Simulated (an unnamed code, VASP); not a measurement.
# IrPd2 (Pd-Ir-Pd stack, (111) layers): VASP beside the unnamed code

Aim: how closely do two programs agree when they are given the same cell, functional and k mesh? Of the first pair: The structure shown is the start of the unnamed-code relaxation below; VASP solves that cell, so the two are compared at the walk's first step.

Calculated with the unnamed code; plane waves, with VASP 6.6.1 beside it; PBE.

## (1) Starting point

The cell holds 3 atoms: 2 Pd and 1 Ir. Cell: a = 2.715 Å, b = 2.715 Å, c = 32.668 Å, α = 90.0°, β = 90.0°, γ = 120.0°. It derives from IrPd2. Vacuum lies along c. The height across the vacuum is the one that the program set for its solve, not the one typed.

Structure file:

```cif
data_structure
_symmetry_space_group_name_H-M 'P 1'
_symmetry_Int_Tables_number 1
_cell_length_a 2.7153
_cell_length_b 2.7153
_cell_length_c 32.6681
_cell_angle_alpha 90.000
_cell_angle_beta 90.000
_cell_angle_gamma 120.000
_cell_volume 208.59
loop_
_atom_site_label
_atom_site_type_symbol
_atom_site_fract_x
_atom_site_fract_y
_atom_site_fract_z
_atom_site_occupancy
Pd1 Pd 0.00000 0.00000 0.16836 1
Pd2 Pd 0.66667 0.33333 0.30409 1
Ir3 Ir 0.33333 0.66667 0.23623 1
```

## (2) the unnamed code: relaxation, PBE

The unnamed code runs on its PAW soft_1 files.

The two programs are compared at the cell with which this relaxation starts, whose forces are those of its first step.

File input.yaml:

```yaml
crystal:
  lattice:
    - [2.71529, 0.0, 0.0]
    - [-1.35765, 2.35151, 0.0]
    - [0.0, 0.0, 15.43405]
  atoms:
    - { symbol: Pd, position: [0.0, 0.0, 0.35635494] }
    - { symbol: Ir, position: [0.33333333, 0.66666667, 0.5] }
    - { symbol: Pd, position: [0.66666667, 0.33333333, 0.64364506] }
  periodic: [true, true, false]
kpoints:
  mp_grid: { grid: [12, 12, 1] }
hamiltonian:
  xc: pbe
  pseudopotentials: { kind: paw, paw: { folder: soft_1 } }
scf:
  occupations: { method: gaussian, width: 0.1 }
output:
  forces: true
  stress: true
  eigenvalues: true
relax:
  adjacent_minimum: "off"
  f_tol: 0.005
  max_steps: 80
  cell: { stress_2d_tol: 0.02 }
```

Started as:

```bash
$ dft run input.yaml --threads 4 --pin off --max-ram 12288MiB --backend cpu --events-out ev --progress --plain --runs-dir out
```

Some long numbers in the logs are rounded to 6 decimals here.

The log of the run:

```text
Warning: crystal.periodic: the lattice vector that does not repeat stood 0.000° off the slab's normal, 15.434 Å along it as the deck builds it. The run solves the slab on a vector along the normal, 32.668 Å long, with every atom where it was (on the deck's vector they left 11.00 Å outside them, and the widest stretch free of ions among them is 2.22 Å). A fractional position that the run reports is one of the run's ce [...]
crystal.periodic: the lattice vector that does not repeat stood 0.000° off the slab's normal, 15.434 Å along it as the deck builds it. The run solves the slab on a vector along the normal, 32.668 Å long, with every atom where it was (on the deck's vector they left 11.00 Å outside them, and the widest stretch free of ions among them is 2.22 Å). A fractional position that the run reports is one of the run's cell, which [...]
Engine: dft, aarch64-unknown-linux-gnu
Pseudopotentials: kind: paw
Pseudopotential: Pd, paw, valence charge 18, recommended cutoff 420 eV (normal), soft_1/Pd.paw
Pseudopotential: Ir, paw, valence charge 17, recommended cutoff 420 eV (normal), soft_1/Ir.paw
Functional definition: PBE
  parameter kappa = 0.804
  parameter beta = 0.066725
  exchange = pbe_x(kappa = kappa, mu = beta*pi^2/3)
  correlation = pbe_c(beta = beta)
Crystal: 3 atoms, lattice volume = 208.587 Å³
Basis set: ecut = 420 eV, 4099 PW (Γ), exchange–correlation on 40×40×450 points (8 copies of the dense FFT grid, shifted against one another)
Bands: 32, of which v1, the nominal top of the filled ones, is band 27 counted from 1 (26 counted from 0)
Symmetry: 12 space group operations
Space group: P-3m1 (ITA 164), of the structure as read, at distance tolerance 5.9e-5 Å
k-points: 19 of 144
Non-local potential: Pd, projectors of the file, l = 0: 2, l = 1: 2, l = 2: 2, l = 3: 1
Non-local potential: Ir, projectors of the file, l = 0: 3, l = 1: 2, l = 2: 2, l = 3: 1
PAW form: soft (Blöchl's): semilocal exchange-correlation on the pseudo side does not see the compensation charge
PAW one-centre angular grid: Pd, 590 points (default); XC on 64 Gauss nodes
PAW one-centre angular grid: Ir, 590 points (default); XC on 64 Gauss nodes
Initial density: superposition of atomic densities (neutral atoms: chi_scale 0, normalization atom)
Initial wavefunctions: pseudopotential atomic-orbital guess
Functional: x = pbe(κ = 0.804, μ = 0.219515), c = pbe(β = 0.066725)
SCF iter   1: F=—  HF=-25888.302518 eV  |F-HF|=—  |Δ(HF+E_count)|=         —  Δρ=1.22e-1  dr2=8.25e1  ethr=3.10e-3  ⟨swp⟩=16.4  Hψ=5045  notcnv=0
preconditioner: auto → LDOS  [metal: Δε(μ)=0.017 eV  Ē_g=6.757 eV  σ=0.100 eV  W_gap=0.10  n_scr=22 (ndim 8)  ℏωp=13.8 eV  f_vac=0.752  D(μ)=7.60/eV (n_scr^D=26)  β→1.0]
SCF iter   2: F=—  HF=-25883.355865 eV  |F-HF|=—  |Δ(HF+E_count)|=    4.95e0  Δρ=7.68e-2  dr2=7.70e0  ethr=3.10e-3  ⟨swp⟩=5.3  Hψ=1979  notcnv=0  defer=13
[...]
Crystal: 3 atoms, lattice volume = 209.835 Å³
iter 1 solved again at ethr=2.98e-7 eV; its pass at ethr=3.10e-3 eV (dr2=1.58e-4 eV) is discarded
SCF iter   1: F=—  HF=-25881.261811 eV  |F-HF|=—  |Δ(HF+E_count)|=         —  Δρ=1.86e-4  dr2=1.59e-4  ethr=2.98e-7  ⟨swp⟩=3.8  Hψ=3763  notcnv=0
preconditioner: auto → LDOS  [metal: Δε(μ)=0.077 eV  Ē_g=6.669 eV  σ=0.100 eV  W_gap=0.41  n_scr=22 (ndim 8)  ℏωp=13.8 eV  f_vac=0.744  D(μ)=4.04/eV (n_scr^D=18)  β→1.0]
SCF iter   2: F=—  HF=-25881.261807 eV  |F-HF|=—  |Δ(HF+E_count)|=   3.91e-6  Δρ=9.93e-5  dr2=8.21e-5  ethr=2.98e-7  ⟨swp⟩=2.9  Hψ=1030  notcnv=0
SCF iter   3: F=—  HF=-25881.261758 eV  |F-HF|=—  |Δ(HF+E_count)|=   4.86e-5  Δρ=4.97e-5  dr2=8.93e-6  ethr=1.55e-7  ⟨swp⟩=2.8  Hψ=1007  notcnv=0
SCF iter   4: F=—  HF=-25881.261759 eV  |F-HF|=—  |Δ(HF+E_count)|=   4.89e-7  Δρ=1.76e-5  dr2=1.14e-6  ethr=1.68e-8  ⟨swp⟩=3.1  Hψ=1074  notcnv=0
SCF iter   5: F=-25881.261759 eV  HF=-25881.261759 eV  |F-HF|=8.32e-8  |Δ(HF+E_count)|=   3.97e-7  Δρ=2.49e-6  dr2=2.63e-8  ethr=1.72e-10  ⟨swp⟩=10.8  Hψ=4453  notcnv=0
SCF 4 converged in 5 iterations: F = -25881.261759 eV  dr2 = 2.63e-8
relax step   4: F+E_penalty+E_count = -25881.26175945 eV  Δ(F+E_penalty+E_count) = -9.222e-5 eV  max|allowed force component| = 4.213e-3 eV/Å  Δτ_max = 0.0011 Å  P = -0.044 N/m  Ω = 209.835 Å³  energy of the carried Pulay correction = -1.257e-4 eV  fix = [c, alpha, beta]  reactions: c -0.000 N/m  (5 SCF iters, dr2 threshold 9.11e-8 eV, accepted)
[...]
relax step   5: F+E_penalty+E_count = -25881.26177917 eV  Δ(F+E_penalty+E_count) = -1.972e-5 eV  max|allowed force component| = 3.748e-4 eV/Å  Δτ_max = 0.0012 Å  P = -0.003 N/m  Ω = 209.737 Å³  energy of the carried Pulay correction = -1.159e-4 eV  fix = [c, alpha, beta]  reactions: c -0.000 N/m  (7 SCF iters, dr2 threshold 2.33e-9 eV, accepted)
[...]
relax step   6: F+E_penalty+E_count = -25881.26187702 eV  Δ(F+E_penalty+E_count) = -9.785e-5 eV  max|allowed force component| = 3.497e-4 eV/Å  Δτ_max = 0.0000 Å  P = -0.008 N/m  Ω = 209.737 Å³  fix = [c, alpha, beta]  reactions: c -0.000 N/m  stress off target by 7.90e-3 N/m on what of the cell is left free  SCF on the basis re-selected at this cell (its energy is not comparable with the rows above)  (7 SCF iters)
basis re-selected at this cell: Δ(F+E_penalty+E_count) = -9.785e-5 eV, ΔP = -0.004 N/m vs the last step (what re-selecting the basis moved, of the pressure what is left beyond the Pulay correction that the steps carried, after the strain that the cell walked since its last selection, with what the two solves' SCF thresholds leave and, on support functions, any second-order correction that the steps lacked; it is no m [...]
SCF converged after 7 iterations
Free energy (F): -25881.261877 eV
Harris-Foulkes:  -25881.261877 eV  (|F-HF|=3.95e-9)
Internal energy: -25881.241695 eV  (E = F + TS)
E sigma→0 (E₀):  -25881.251786 eV
Entropy (-TS):   -0.020182 eV (-6.727 meV/atom)
Fermi energy:    -5.108309 eV
--- Per-component energies (eV) ---
  E_band       = -1771.342457
  E_kinetic    = 1436.177147
  E_local      = -241539.317233  (includes V_loc(G=0)·N_el)
  E_nonlocal   = 932.017924
  E_hartree    = 119569.599128
  E_xc         = -505.396961
  E_vxc        = -604.383424  (∫ρ·V_xc dr)
  E_paw        = -16887.554302  (= ΣΔE_a)
  E_vpaw       = -1135.035755  (= ΣTr[D̂ρ^β])
  E_aug_tail   = 0.000823  (compensation charges beyond the density's cutoff)
  E_ewald      = 111113.231778
  E_smearing   = -0.020182  (= −TS)
  E_closure    = 0.000000  (closes the sum)
  Σ components = -25881.261877   (vs F -25881.261877, Δ=0.00e0)
--- Forces (eV/Å), atoms counted from 1 ---
  atom   1  Pd     0.00000000     0.00000000    -0.00034967
  atom   2  Ir     0.00000000    -0.00000000     0.00000000
  atom   3  Pd    -0.00000000    -0.00000000     0.00034967
  max |Σ_I F_I| component: 4.63e-18 eV/Å
--- 2D stress c σ (N/m, compression-positive) ---
       -0.007898      -0.000000      -0.000000
       -0.000000      -0.007898       0.000000
       -0.000000       0.000000      -0.000000
  P = ½ c Tr σ = -0.0079 N/m
--- Band table (eV; the first three rows and the last of 19) ---
  k-point 0: bands = [... 23 lower, -6.2438, -6.2438, -6.1602, -6.1602, -5.5400, -4.8931, -4.8931, -4.2256, ... 1 higher]
  k-point 1: bands = [... 23 lower, -6.6683, -6.4038, -6.3843, -6.1058, -5.4411, -4.9449, -4.8866, -3.2486, ... 1 higher]
  k-point 2: bands = [... 23 lower, -7.1703, -6.8652, -6.5612, -6.0612, -5.5324, -4.8813, -4.0754, -1.8681, ... 1 higher]
  k-point 18: bands = [... 23 lower, -6.6167, -5.6362, -5.6362, -4.8534, 0.4525, 1.7423, 1.7423, 2.1143, ... 1 higher]
--- Relaxed structure (5 steps of the walk, 5 accepted, 1 SCFs on fresh bases) ---
  F+E_penalty+E_count = -25881.26187702 eV   max|allowed force component| = 3.497e-4 eV/Å   (the final SCF, on the basis selected at the relaxed cell)
  cell:  # Å, volume = 209.7368 Å³
    - [2.722765, 2.894697999377176e-6, 0]
    - [-1.361385, 2.357982, 0]
    - [0, 0, 32.668100153172]
  atoms:
    - { symbol: Pd, position: [-1.0809526415422553e-18, 0, 0.167146] }
    - { symbol: Ir, position: [0.333333, 0.666667, 0.236225] }
    - { symbol: Pd, position: [0.666667, 0.333333, 0.305304] }
```

Wall time 14 s (4 threads of Arm Neoverse V2, shared host); peak memory 0.58 GiB.

## (3) VASP: single point, PBE, start cell, pair 1

The same cell, functional, mesh and smearing now go to VASP, with its own data sets.

Lines of VASP's logs that name or quote its potential files are left out.

File INCAR:

```
SYSTEM = IrPd2
PREC = Accurate
ENCUT = 400
EDIFF = 1E-06
NELM = 120
ISMEAR = 0
SIGMA = 0.1
LREAL = .FALSE.
ALGO = Normal
GGA = PE
NBANDS = 20
LASPH = .TRUE.
LORBIT = 11
LWAVE = .FALSE.
LCHARG = .FALSE.
ISIF = 2
LDIPOL = .TRUE.
IDIPOL = 3
DIPOL = 0.5 0.5 0.236
LVHAR = .TRUE.
GGA_COMPAT = .FALSE.
NELMDL = -8
KPAR = 2
```

File POSCAR:

```
IrPd2
1.0
    2.7152900000      0.0000030000      0.0000000000
   -1.3576470000      2.3515090000      0.0000000000
    0.0000000000      0.0000000000     32.6681000000
Pd Ir
2 1
Direct
    0.0000000000      0.0000000000      0.1683599597
    0.6666664730      0.3333331916      0.3040902287
    0.3333329461      0.6666663832      0.2362250942
```

File KPOINTS:

```
Automatic mesh
0
Gamma
12 12 1
0 0 0
```

The projector-augmented-wave data sets are Pd and Ir (PBE family, release 64).

Started as:

```bash
$ mpirun -np 2 vasp_std
```

The log of the run:

```text
[banner, memory and clock lines left out]
running    2 mpi-ranks, on    1 nodes
 distrk:  each k-point on    1 cores,    2 groups
 distr:  one band on    1 cores,    1 groups

 POSCAR found type information on POSCAR PdIr
 POSCAR found :  2 types and       3 ions
 LDA part: xc-table for (Slater+PW92), standard interpolation
 POSCAR, INCAR and KPOINTS ok, starting setup
 FFT: planning ... GRIDC
 FFT: planning ... GRID_SOFT
 FFT: planning ... GRID
 WAVECAR not read
 entering main loop
       N       E                     dE             d eps       ncg     rms          rms(c)
DAV:   1     0.188225988133E+03    0.18823E+03   -0.96528E+03   784   0.904E+02
DAV:   2    -0.987883021506E+01   -0.19810E+03   -0.19013E+03  1076   0.254E+02
DAV:   3    -0.189152376804E+02   -0.90364E+01   -0.84660E+01   864   0.571E+01
DAV:   4    -0.191091581879E+02   -0.19392E+00   -0.19024E+00  1052   0.916E+00
DAV:   5    -0.191132794632E+02   -0.41213E-02   -0.41146E-02   936   0.112E+00
DAV:   6    -0.191134723564E+02   -0.19289E-03   -0.19289E-03  1128   0.229E-01
DAV:   7    -0.191134801274E+02   -0.77709E-05   -0.77709E-05   928   0.330E-02
DAV:   8    -0.191134803580E+02   -0.23058E-06   -0.23050E-06   776   0.547E-03    0.171E+01
DAV:   9    -0.191539534472E+02   -0.40473E-01   -0.10741E+01  1056   0.323E+01    0.147E+01
DAV:  10    -0.197577097311E+02   -0.60376E+00   -0.21603E+01  1028   0.488E+01    0.109E+01
DAV:  11    -0.179449746819E+02    0.18127E+01   -0.49227E+00  1048   0.235E+01    0.303E+00
DAV:  12    -0.179126044863E+02    0.32370E-01   -0.21727E-01   828   0.361E+00    0.153E+00
DAV:  13    -0.178989130483E+02    0.13691E-01   -0.49975E-02  1128   0.173E+00    0.300E-01
DAV:  14    -0.178986369509E+02    0.27610E-03   -0.27203E-03   872   0.460E-01    0.200E-01
[...]
DAV:  21    -0.178983890113E+02   -0.26983E-04   -0.31660E-06   568   0.160E-02    0.206E-03
DAV:  22    -0.178984303707E+02   -0.41359E-04   -0.20570E-06   576   0.548E-03    0.328E-03
DAV:  23    -0.178984372552E+02   -0.68845E-05   -0.12743E-06   564   0.908E-03    0.247E-03
DAV:  24    -0.178984435843E+02   -0.63291E-05   -0.34164E-07   516   0.530E-03    0.776E-04
DAV:  25    -0.178984449743E+02   -0.13900E-05   -0.46566E-08   512   0.112E-03    0.817E-04
DAV:  26    -0.178984466525E+02   -0.16783E-05   -0.35900E-08   476   0.696E-04    0.487E-04
DAV:  27    -0.178984480095E+02   -0.13570E-05   -0.64764E-08   500   0.144E-03    0.587E-04
DAV:  28    -0.178984485011E+02   -0.49151E-06   -0.15989E-08   508   0.869E-04
   1 F= -.17898449E+02 E0= -.17888690E+02  d E =-.195176E-01
```

OUTCAR, selected parts (step 3):

```text
ion  position               nearest neighbor table
   1  0.000  0.000  0.168-   3 2.72   3 2.72   3 2.72
   2  0.667  0.333  0.304-   3 2.72   3 2.72   3 2.72
   3  0.333  0.667  0.236-   1 2.72   1 2.72   2 2.72   2 2.72   2 2.72   1 2.72

  LATTYP: Found a hexagonal cell.
 ALAT       =     2.7152900000
 C/A-ratio  =    12.0311642587

 Subroutine GETGRP returns: Found 12 space group operations
 (whereof  6 operations were pure point group operations)

The static configuration has the point symmetry C_3v.
 The point group associated with its full space group is D_3d.

 Found     19 irreducible k-points:

   k-points           NKPTS =     19   k-points in BZ     NKDIM =     19   number of bands    NBANDS=     20

   dimension x,y,z NGX =    18 NGY =   18 NGZ =  216
   dimension x,y,z NGXF=    36 NGYF=   36 NGZF=  432

   ENCUT  =  400.0 eV  29.40 Ry    5.42 a.u.   4.43  4.43 53.27*2*pi/ulx,y,z

   NELECT =      29.0000    total number of electrons

 k-points in reciprocal lattice and weights: Automatic mesh
   0.00000000  0.00000000  0.00000000       0.007
   0.08333333 -0.00000000  0.00000000       0.042
   0.16666667 -0.00000000  0.00000000       0.042
   0.25000000 -0.00000000  0.00000000       0.042
   0.33333333 -0.00000000  0.00000000       0.042
   0.41666667  0.00000000  0.00000000       0.042
   0.50000000 -0.00000000  0.00000000       0.021
   0.08333333  0.08333333  0.00000000       0.042
   0.16666667  0.08333333  0.00000000       0.083
[...]
0.33333333  0.25000000  0.00000000       0.083
   0.33333333  0.33333333  0.00000000       0.014

 dipolmoment           0.000000      0.000000      0.000008 electrons x Angstroem

 average (electrostatic) potential at core
       1 -82.3203       2 -82.3202       3 -60.6784

 E-fermi :  -1.8919

 k-point     1 :       0.0000    0.0000    0.0000
  band No.  band energies     occupation
    ...
     12      -3.0866      2.00000
     13      -3.0866      2.00000
     14      -3.0127      2.00000
     15      -3.0127      2.00000
     16      -2.3473      2.00000
     17      -1.6716      0.00184
     18      -1.6716      0.00184
     19      -0.9971      0.00000
     20       2.9670      0.00000

 k-point     2 :       0.0833   -0.0000    0.0000
  band No.  band energies     occupation
    ...
     12      -3.5269      2.00000
     13      -3.2419      2.00000
     14      -3.2317      2.00000
     15      -2.9398      2.00000
     16      -2.2451      2.00000
     17      -1.7386      0.03014
     18      -1.6612      0.00110
     19       0.0028      0.00000
     20       3.1502      0.00000

 k-point     3 :       0.1667   -0.0000    0.0000
  band No.  band energies     occupation
    ...
     12      -4.0239      2.00000
     13      -3.6823      2.00000
     14      -3.4176      2.00000
     15      -2.8756      2.00000
     16      -2.3350      2.00000
     17      -1.6466      0.00052
     18      -0.8382      0.00000
     19       1.4024      0.00000
     20       3.6930      0.00000

  Total        1.0052351      1.0052354      1.2968403      0.0000003      0.0000000     -0.0000000
  in kB        7.7213138      7.7213163      9.9611635      0.0000020      0.0000000     -0.0000000
  external PRESSURE =       8.4679312 kB  Pullay stress =       0.0000000 kB

  energy-cutoff  :      400.00
  volume of cell :      208.59
      direct lattice vectors                 reciprocal lattice vectors
     2.715290000  0.000003000  0.000000000     0.368284552  0.212629600  0.000000000
    -1.357647000  2.351509000  0.000000000    -0.000000470  0.425258573  0.000000000
     0.000000000  0.000000000 32.668100000     0.000000000  0.000000000  0.030610902

 POSITION                                       TOTAL-FORCE (eV/Angst)
 -----------------------------------------------------------------------------------
      0.00000      0.00000      5.50000         0.000000     -0.000000     -0.317448
      1.35764      0.78384      9.93405        -0.000000      0.000000      0.317448
     -0.00000      1.56767      7.71702        -0.000000     -0.000000      0.000000
 -----------------------------------------------------------------------------------
    total drift:                                0.000110      0.000110      0.000354

  FREE ENERGIE OF THE ION-ELECTRON SYSTEM (eV)
  ---------------------------------------------------
  free  energy   TOTEN  =       -17.8984485011 eV

  energy  without entropy=      -17.8789308898  energy(sigma->0) =      -17.88868970

 vacuum level on the upper side and lower side of the slab         3.198         3.197

 total charge
# of ion       s       p       d       tot
------------------------------------------
    1        0.491   0.436   8.510   9.437
    2        0.491   0.436   8.510   9.437
    3        0.662   0.634   6.930   8.225
--------------------------------------------------
tot          1.644   1.505  23.950  27.099

[... 3 further parts left out ...]
```

The run ends at a pressure of 0.85 GPa, with forces up to 0.32 eV/Å.

## (4) Side by side

Known differences besides the potentials themselves: the unnamed code cuts the interaction across the vacuum, VASP repeats the sheet with a dipole correction (LDIPOL); the data sets hold 53 valence electrons in the unnamed code (on its PAW soft_1 files) and 29 in VASP; the cutoff is 420 eV in the unnamed code and 400 eV in VASP. Total energies have different zeros and are not compared.

Forces (eV/Å; atoms numbered as in POSCAR):

| atom | unnamed code x, y, z | VASP x, y, z |
| --- | --- | --- |
| Pd1 | 0.000, 0.000, -0.315 | 0.000, 0.000, -0.317 |
| Pd2 | 0.000, 0.000, 0.315 | 0.000, 0.000, 0.317 |
| Ir3 | 0.000, 0.000, 0.000 | 0.000, 0.000, 0.000 |

The forces differ by 1.0 meV/Å r.m.s., which is 0.7 % of the r.m.s. force of 0.150 eV/Å (both taken over all components). Where the cell holds vacuum, a pressure given here is an average over it and none of the material.

## (5) the unnamed code: relaxation, PBE

This run makes the geometry at which the two programs are then compared.

The structure compared here is the end of the unnamed-code relaxation.

This is the run of step 2 again, met here at its other cell.

[end of part 1 of 2]

[Lines on the potential files, build, host, timing and source positions are cut from VASP's logs without a mark.]

[Logs are printed without paths, hosts, clocks, repeated set-up lines and the standing remarks that a program may print on its own settings, such as how far it seeks lower states.]

[Hosts, paths, dates, database ids (printed as entryN), source tags and the programs' standing remarks are cut or masked in the printed files.]
